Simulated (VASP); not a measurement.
Crystal: SbTe2O.

```xyz
4
Lattice="4.3838 0.0000 0.0000 0.0000 4.3838 0.0000 0.0000 0.0000 5.9827" Properties=species:S:1:pos:R:3 pbc="T T T"
Sb    0.0000    0.0000    0.0000
Te    0.0000    0.0000    2.9913
Te    2.1919    2.1919    0.0000
O     2.1919    2.1919    2.9913
```

* Program: VASP 6.6.1
* Task: relaxation of cell and atoms
* Functional: PBE
* Potentials or basis: VASP PAW PBE potentials, release 64 (Sb, Te, O)
* Cutoff: 600 eV
* k mesh: 4 × 4 × 4
* Occupations: gaussian, width 0.1 eV
* Spin: no spin polarisation

At the start: pressure -5.0 GPa; volume 28.74 Å³/atom.

Question: Where does the relaxation end?

Answer: Over 9 steps the energy falls by 69.0 meV/atom and the volume is 25.68 Å³/atom (-10.6 %); space group P4/mmm (No. 123, to 0.05 Å).

The path:
| step | energy change (eV) | largest force (eV/Å) | pressure (GPa) | volume (Å³) |
| --- | --- | --- | --- | --- |
| 1 | 0.0000 | 0.0000 | -4.95 | 114.97 |
| 2 | -0.2134 | 0.0000 | 1.31 | 100.80 |
| 3 | -0.2194 | 0.0000 | 0.24 | 102.58 |
| 4 | -0.2474 | 0.0000 | 0.34 | 102.24 |
| 5 | -0.2684 | 0.0000 | 1.03 | 101.05 |
| 6 | -0.2723 | 0.0000 | 0.82 | 101.34 |
| 7 | -0.2728 | 0.0000 | 0.74 | 101.45 |
| 8 | -0.2739 | 0.0000 | -0.57 | 103.79 |
| 9 | -0.2758 | 0.0000 | -0.01 | 102.73 |

Final structure:
```
CELL_PARAMETERS angstrom
4.10579 0.00000 0.00000
0.00000 4.10579 0.00000
0.00000 0.00000 6.09420
ATOMIC_POSITIONS crystal
Sb 0.00000 0.00000 0.00000
Te 0.00000 0.00000 0.50000
Te 0.50000 0.50000 0.00000
O 0.50000 0.50000 0.50000
```

Cost: the PBE cell relaxation behind this (4 atoms in its input) needed 2.5 min on one MPI rank of Intel Xeon Platinum 8488C (Sapphire Rapids). Launch command: `mpirun -np 1 vasp_std > vasp.out`. The host was shared with other jobs, which can slow a run.

Refining the calculation:

The output of the VASP run above holds a warning:

```
Your highest band is occupied at some k-points! Unless you are
performing a calculation for an insulator or semiconductor, without
unoccupied bands, you have included TOO FEW BANDS!! Please increase
the parameter NBANDS in file INCAR to ensure that the highest band
is unoccupied at all k-points. It is always recommended to include
a few unoccupied bands to accelerate the convergence of
molecular-dynamics runs (even for insulators or semiconductors),
since the presence of unoccupied bands improves wavefunction
prediction and helps to suppress 'band-crossings'.
```

With 15 bands the highest one wasn't always empty. A run without an empty band can't tell whether further states should be occupied, and if they should, its results are off.

The run was repeated with this line in the INCAR, and nothing else changed:

```
NBANDS = 21
```

The warning no longer appears.

|  | first run | second run |
| --- | --- | --- |
| relaxed volume per atom (Å³) | 25.68 | 25.68 |
| relaxed length of the first cell vector (Å) | 4.106 | 4.106 |
| relaxed length of the third cell vector (Å) | 6.094 | 6.093 |

Here the values hardly move, which could only be known by checking.

Both runs used VASP 6.6.1, the later one in a build with local bug fixes. The second took 169 s on one core of an Intel Xeon 6975P-C, on a shared host.
